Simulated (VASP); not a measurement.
# KSi4I3 (Pm-3m) in VASP: relaxation of cell and atoms with PBE

Aim: the relaxation of cell and atoms of KSi4I3 with PBE.

Everything below comes from runs of VASP 6.6.1. Logs are shortened: lines on timing, memory, paths and dates and some standing lists are left out, and cuts for length are marked.

### 1 The cell of the first run

The structure is cubic, space group Pm-3m (No. 221). Conventional cell: a = 7.657 Å, b = 7.657 Å, c = 7.657 Å, α = 90.00°, β = 90.00°, γ = 90.00°. K (site symmetry m-3m) has 6 Si at 3.83 Å within 5.0 Å. Si (site symmetry 4/mmm) has 2 K at 3.83 Å and 4 I at 3.83 Å within 5.0 Å. Si (site symmetry m-3m) has 6 I at 3.83 Å within 5.0 Å. I (site symmetry 4/mmm) has 6 Si at 3.83 Å within 5.0 Å.

The cell was built from a structure type or drawn by symmetry, and may not be a known phase.

### 2 Relaxation of cell and atoms, PBE

File INCAR:

```
SYSTEM = KSi4I3
PREC = Accurate ; ENCUT = 600
EDIFF = 1E-6 ; ISMEAR = 0
SIGMA = 0.1 ; LREAL = .FALSE.
LASPH = .TRUE. ; NELM = 100
ALGO = Normal ; ISIF = 3
LWAVE = .FALSE. ; LCHARG = .FALSE.
GGA = PE ; IBRION = 2
NSW = 90 ; EDIFFG = -0.04
```

File KPOINTS:

```
Automatic mesh
0
G
  2 2 2
  0 0 0
```

File POSCAR:

```
KSi4I3
1.0
    7.6565043100      0.0000000000      0.0000000000
    0.0000000000      7.6565043100      0.0000000000
    0.0000000000      0.0000000000      7.6565043100
K Si I
1 4 3
Direct
    0.0000000000      0.0000000000      0.0000000000
    0.5000000000      0.0000000000      0.0000000000
    0.0000000000      0.5000000000      0.0000000000
    0.0000000000      0.0000000000      0.5000000000
    0.5000000000      0.5000000000      0.5000000000
    0.0000000000      0.5000000000      0.5000000000
    0.5000000000      0.0000000000      0.5000000000
    0.5000000000      0.5000000000      0.0000000000
```

Potentials or basis: VASP PAW PBE potentials, release 64 (K_sv, Si, I).

Command:

```
cat potpaw_PBE.64/K_sv/POTCAR potpaw_PBE.64/Si/POTCAR potpaw_PBE.64/I/POTCAR > POTCAR
mpirun -np 1 vasp_std > vasp.out
```

OUTCAR:

```text
SYSTEM = KSi4I3
   PREC = Accurate
   ENCUT = 600
   EDIFF = 1E-6
   ISMEAR = 0
   LREAL = .FALSE.
   LASPH = .TRUE.
   NELM = 100
   ISIF = 3
   GGA = PE
   IBRION = 2
   NSW = 90
   EDIFFG = -0.04

 ion  position               nearest neighbor table
   1  0.000  0.000  0.000-
   2  0.500  0.000  0.000-
   3  0.000  0.500  0.000-
   4  0.000  0.000  0.500-
   5  0.500  0.500  0.500-
   6  0.000  0.500  0.500-
   7  0.500  0.000  0.500-
   8  0.500  0.500  0.000-

  LATTYP: Found a simple cubic cell.
 ALAT       =     7.6565043100

  Lattice vectors:

 A1 = (   7.6565043100,   0.0000000000,   0.0000000000)
 A2 = (   0.0000000000,   7.6565043100,   0.0000000000)
 A3 = (   0.0000000000,   0.0000000000,   7.6565043100)

Analysis of symmetry for initial positions (statically):
=====================================================================
 Subroutine PRICEL returns:
 Original cell was already a primitive cell.

 Routine SETGRP: Setting up the symmetry group for a
 simple cubic supercell.

 Subroutine GETGRP returns: Found 48 space group operations
 (whereof 48 operations were pure point group operations)
 out of a pool of 48 trial point group operations.

The static configuration has the point symmetry O_h .

Analysis of symmetry for dynamics (positions and initial velocities):
=====================================================================
 Subroutine PRICEL returns:
 Original cell was already a primitive cell.

 Routine SETGRP: Setting up the symmetry group for a
 simple cubic supercell.

 Subroutine GETGRP returns: Found 48 space group operations
 (whereof 48 operations were pure point group operations)
 out of a pool of 48 trial point group operations.

The dynamic configuration has the point symmetry O_h .

 Subroutine INISYM returns: Found 48 space group operations
 (whereof 48 operations are pure point group operations),
 and found     1 'primitive' translations

----------------------------------------------------------------------------------------

                                     Primitive cell

  volume of cell :     448.8400

  direct lattice vectors                    reciprocal lattice vectors
     7.656504310  0.000000000  0.000000000     0.130607907  0.000000000  0.000000000
     0.000000000  7.656504310  0.000000000     0.000000000  0.130607907  0.000000000
     0.000000000  0.000000000  7.656504310     0.000000000  0.000000000  0.130607907

[... 78 lines left out ...]
   IBRION =      2    ionic relax: 0-MD 1-quasi-New 2-CG
   NFREE  =      1    steps in history (QN), initial steepest desc. (CG)
   ISIF   =      3    stress and relaxation
   ISYM   =      2    0-nonsym 1-usesym 2-fastsym
   POTIM  = 0.5000    time-step for ionic-motion
   TEBEG  =    0.0;   TEEND  =   0.0 temperature during run
   PSTRESS=    0.0 pullay stress
   NELECT =      46.0000    total number of electrons
   NUPDOWN=      -1.0000    fix difference up-down
   EMIN   =  10.00;   EMAX   =-10.00  energy-range for DOS
   EFERMI =   0.00;   METHOD = LEGACY
   ISMEAR =     0;   SIGMA  =   0.10  broadening in eV -4-tet -1-fermi 0-gaus
   EFERMI_NEDOS =   21; number of points for ismear=-14 and -15
   IALGO  =     38    algorithm
   IMIX   =      4    mixing-type and parameters
     AMIX     =   0.40;   BMIX     =  1.00
     AMIX_MAG =   1.60;   BMIX_MAG =  1.00
  volume/ion in A,a.u.               =      56.11       378.62
  Fermi-wavevector in a.u.,A,eV,Ry     =   0.766120  1.447757  7.985806  0.586940
  Thomas-Fermi vector in A             =   1.866390
   LORBIT       =      0    0 simple, 1 ext, 2 COOP (PROOUT), +10 PAW based schemes
   GGA     = PE    functional components
   LHFCALC =     F    Hartree Fock is set to
   AEXX    =    0.0000 exact exchange contribution
   IVDW    =     0    specifies the selected vdW correction
   LEPSILON=     F    determine dielectric tensor
   LRPA    =     F    only Hartree local field effects (RPA)
 conjugate gradient relaxation of ions
 non-spin polarized calculation
 Gauss-broadening in eV      SIGMA  =   0.10
  energy-cutoff  :      600.00
  volume of cell :      448.84
 maximum number of plane-waves:     15036
 NGX is ok and might be reduce to    64
   NGX = 31   NGY = 31   NGZ = 31

--------------------------------------- Ionic step        1  -------------------------------------------

 number of electron      46.0000003 magnetization

 Free energy of the ion-electron system (eV)
  ---------------------------------------------------
  ext. energy  EPLUGINS =         0.00000000
  ---------------------------------------------------
  free energy    TOTEN  =       -15.54499644 eV

  energy without entropy =      -15.42615252  energy(sigma->0) =      -15.48557448

------------------------ aborting loop because EDIFF is reached ----------------------------------------

  FORCE on cell =-STRESS in cart. coord.  units (eV):
  Direction    XX          YY          ZZ          XY          YZ          ZX
  --------------------------------------------------------------------------------------
  -------------------------------------------------------------------------------------
  Total      -10.0459367    -10.0459367    -10.0459367     -0.0000000      0.0000000     -0.0000000
  in kB      -35.8599291    -35.8599291    -35.8599291     -0.0000000      0.0000000     -0.0000000
  external PRESSURE =     -35.8599291 kB  Pullay stress =       0.0000000 kB
[... 71 lines left out ...]
--------------------------------------- Ionic step        3  -------------------------------------------

 number of electron      46.0000000 magnetization

 E-fermi :   6.7693     XC(G=0):  -9.6488

 val. band max:        6.5658177139   @ k =   0.5000   0.5000   0.0000
 cond. band min:       6.8373073619   @ k =   0.5000   0.0000   0.0000
 fundamental gap:      0.2714896481
 Fermi energy:         6.7693166101

 k-point     1 :       0.0000    0.0000    0.0000
  band No.  band energies     occupation
      1     -23.5682      2.00000
      2      -8.6454      2.00000
      3      -7.4898      2.00000
      4      -7.4898      2.00000
      5      -7.2819      2.00000
      6      -7.2819      2.00000
[... 238 lines left out ...]
--------------------------------------- Ionic step        6  -------------------------------------------

 number of electron      46.0000003 magnetization

 Free energy of the ion-electron system (eV)
  ---------------------------------------------------
  ext. energy  EPLUGINS =         0.00000000
  ---------------------------------------------------
  free energy    TOTEN  =       -18.99791980 eV

  energy without entropy =      -18.91934870  energy(sigma->0) =      -18.95863425

 E-fermi :   3.8006     XC(G=0):  -8.4163

 val. band max:        3.7741867138   @ k =   0.5000   0.5000   0.5000
 cond. band min:       3.8149002567   @ k =   0.5000   0.0000   0.0000
 fundamental gap:      0.0407135429
 Fermi energy:         3.8006406161

 k-point     1 :       0.0000    0.0000    0.0000
  band No.  band energies     occupation
      1     -26.3537      2.00000
      2     -10.0244      2.00000
      3      -9.9317      2.00000
      4      -9.9317      2.00000
      5      -9.9317      2.00000
      6      -9.5155      2.00000
[... 148 lines left out ...]
  FREE ENERGIE OF THE ION-ELECTRON SYSTEM (eV)
  ---------------------------------------------------
  free  energy   TOTEN  =       -18.9979197960 eV

  energy  without entropy=      -18.9193487038  energy(sigma->0) =      -18.95863425

 reached required accuracy - stopping structural energy minimisation
```

OSZICAR:

```text
N       E                     dE             d eps       ncg     rms          rms(c)
DAV:   1     0.255369336715E+03    0.25537E+03   -0.16790E+04   224   0.140E+03
DAV:   2     0.118401547726E+02   -0.24353E+03   -0.23699E+03   296   0.219E+02
DAV:   3    -0.147986929562E+02   -0.26639E+02   -0.26284E+02   264   0.693E+01
[... 117 lines left out ...]
DAV:   6    -0.189981118865E+02    0.42721E-03   -0.44207E-03   296   0.236E-01    0.214E-01
DAV:   7    -0.189979314246E+02    0.18046E-03   -0.59389E-04   324   0.897E-02    0.995E-02
DAV:   8    -0.189979302114E+02    0.12132E-05   -0.16196E-04   272   0.349E-02    0.684E-02
DAV:   9    -0.189979197966E+02    0.10415E-04   -0.29362E-05   316   0.164E-02    0.922E-03
DAV:  10    -0.189979197960E+02    0.58026E-09   -0.23485E-06   164   0.634E-03
   6 F= -.18997920E+02 E0= -.18958634E+02  d E =-.345292E+01
```

Run time: 11 min. Hardware: 1 thread of Intel Xeon Platinum 8259CL at 2.50GHz (Skylake/Cascade Lake), shared host; peak memory 0.67 GiB.

What came out:

* Free energy: -18.9979 eV
* Relaxed volume: 32.94 Å³/atom
* Relaxed cell: a = 6.411 Å, b = 6.411 Å, c = 6.411 Å, α = 90.00°, β = 90.00°, γ = 90.00°
* Space group after relaxing (to 0.1 Å): Pm-3m (No. 221)
* Energy gained by relaxing: 431.6 meV/atom
* Ionic steps: 6
* Pressure after relaxing: -0.1 GPa
* Band gap on the k mesh: zero (bands 23 and 24 overlap by 0.85 eV)

Step by step:
```csv
step,energy change (eV),largest force (eV/Å),pressure (GPa),volume (Å³)
1,0.0000,0.0000,-3.59,448.84
2,-1.7654,0.0000,-3.65,372.11
3,-1.5631,0.0000,11.71,195.23
4,-3.2065,0.0000,-2.05,297.25
5,-3.4384,0.0000,0.65,254.81
6,-3.4529,0.0000,-0.09,263.49
```

Final structure:
```
K Si I
1.0
     6.41095    0.00000    0.00000
     0.00000    6.41095    0.00000
     0.00000    0.00000    6.41095
K Si I
1 4 3
Direct
  0.00000 0.00000 0.00000
  0.50000 0.00000 0.00000
  0.00000 0.50000 0.00000
  0.00000 0.00000 0.50000
  0.50000 0.50000 0.50000
  0.00000 0.50000 0.50000
  0.50000 0.00000 0.50000
  0.50000 0.50000 0.00000
```

Caveat: the k points lie up to 0.49 Å⁻¹ apart in the final cell, too coarse for converged energies and pressures of a metal; the volume moved by over 15 % at a fixed basis, so the end points are rough; spin-orbit coupling is left out, which moves the levels of the heavy elements.

The «fundamental gap» in VASP's log is the distance between the sampled levels on either side of the Fermi energy, which even a metal has on a finite mesh.

Checking the settings:

The output of the VASP run above holds a warning:

```
Your highest band is occupied at some k-points! Unless you are
performing a calculation for an insulator or semiconductor, without
unoccupied bands, you have included TOO FEW BANDS!! Please increase
the parameter NBANDS in file INCAR to ensure that the highest band
is unoccupied at all k-points. It is always recommended to include
a few unoccupied bands to accelerate the convergence of
molecular-dynamics runs (even for insulators or semiconductors),
since the presence of unoccupied bands improves wavefunction
prediction and helps to suppress 'band-crossings'.
```

With 28 bands the highest one wasn't always empty. A run without an empty band can't tell whether further states should be occupied, and if they should, its results are off.

So the calculation was run again with this line in the INCAR, all else as before:

```
NBANDS = 40
```

The warning no longer appears.

|  | first run | second run |
| --- | --- | --- |
| energy per atom, σ → 0 (eV) | -2.3698 | -2.3701 |
| relaxed volume per atom (Å³) | 32.94 | 32.81 |
| relaxed length of the first cell vector (Å) | 6.411 | 6.403 |

Here the values hardly move, which could only be known by checking.

Both runs used VASP 6.6.1, the later one in a build with local bug fixes. The second took 9.9 min on one core of an Intel Xeon 6975P-C, on a shared host.
